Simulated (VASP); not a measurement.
A run of VASP 6.6.1 is set up as follows.

The input INCAR:

```
SYSTEM = Si3As
PREC = Accurate ; ENCUT = 600
EDIFF = 1E-6 ; ISMEAR = 0
SIGMA = 0.1 ; LREAL = .FALSE.
LASPH = .TRUE. ; NELM = 60
ALGO = Normal ; ISIF = 3
LWAVE = .FALSE. ; LCHARG = .FALSE.
GGA = PE ; IBRION = 2
NSW = 90 ; EDIFFG = -0.04
```

KPOINTS

```
Automatic mesh
0
G
  4 4 4
  0 0 0
```

The input POSCAR:

```
Si3As
1.0
    0.0000000000      3.4597717600      3.4597717600
    3.4597717600      0.0000000000      3.4597717600
    3.4597717600      3.4597717600      0.0000000000
Si As
3 1
Direct
    0.2500000000      0.2500000000      0.2500000000
    0.5000000000      0.5000000000      0.5000000000
    0.7500000000      0.7500000000      0.7500000000
    0.0000000000      0.0000000000      0.0000000000
```

Potentials or basis: VASP PAW PBE potentials, release 64 (Si, As).

The run is started by

```sh
$ cat potpaw_PBE.64/Si/POTCAR potpaw_PBE.64/As/POTCAR > POTCAR
$ mpirun -np 1 vasp_std > vasp.out
```

Q: Estimate the relaxed volume.

A: 15.54 Å³/atom.

Q: What does it give for the relaxed cell?

A: a = 4.447 Å, b = 4.447 Å, c = 4.447 Å, α = 60.00°, β = 60.00°, γ = 60.00°.

Q: What does it give for the space group after relaxing (to 0.1 Å)?

A: Fm-3m (No. 225).

Final structure:
```xyz
4
Lattice="0.0000 3.1442 3.1442 3.1442 0.0000 3.1442 3.1442 3.1442 0.0000" Properties=species:S:1:pos:R:3 pbc="T T T"
Si    1.5721    1.5721    1.5721
Si    3.1442    3.1442    3.1442
Si    4.7163    4.7163    4.7163
As    0.0000    0.0000    0.0000
```

Caveat: the k points lie up to 0.43 Å⁻¹ apart in the final cell; the volume moved by over 15 % at a fixed basis, so the end points are rough; the highest band isn't always empty, so the run may have too few bands.

A run of the PBE cell relaxation behind this (4 atoms in its input) took 16 s of wall time on one MPI rank of AMD EPYC 9R45 (Zen 5). The host was shared, so the time is rough.

Checking the settings:

There is a warning in the output of the VASP run above:

```
Your highest band is occupied at some k-points! Unless you are
performing a calculation for an insulator or semiconductor, without
unoccupied bands, you have included TOO FEW BANDS!! Please increase
the parameter NBANDS in file INCAR to ensure that the highest band
is unoccupied at all k-points. It is always recommended to include
a few unoccupied bands to accelerate the convergence of
molecular-dynamics runs (even for insulators or semiconductors),
since the presence of unoccupied bands improves wavefunction
prediction and helps to suppress 'band-crossings'.
```

With 12 bands the highest one wasn't always empty. A run without an empty band can't tell whether further states should be occupied, and if they should, its results are off.

So the calculation was run again with this line in the INCAR, and nothing else changed:

```
NBANDS = 18
```

The warning no longer appears.

|  | first run | second run |
| --- | --- | --- |
| energy per atom, σ → 0 (eV) | -4.7625 | -4.7677 |
| relaxed volume per atom (Å³) | 15.54 | 15.49 |
| relaxed length of the first cell vector (Å) | 4.447 | 4.441 |

With the change the energy per atom falls by 0.0052 eV. As far as this setting goes, the second run's values are the better ones. But the second run ends far from its input cell, whose plane waves it kept, so it should be relaxed again from there. The other settings and the input cell are as before, and weren't tested.

Both runs used VASP 6.6.1, the later one in a build with local bug fixes that don't change this comparison. The second took 22 s on one core of an Intel Xeon Platinum 8375C, on a shared host.
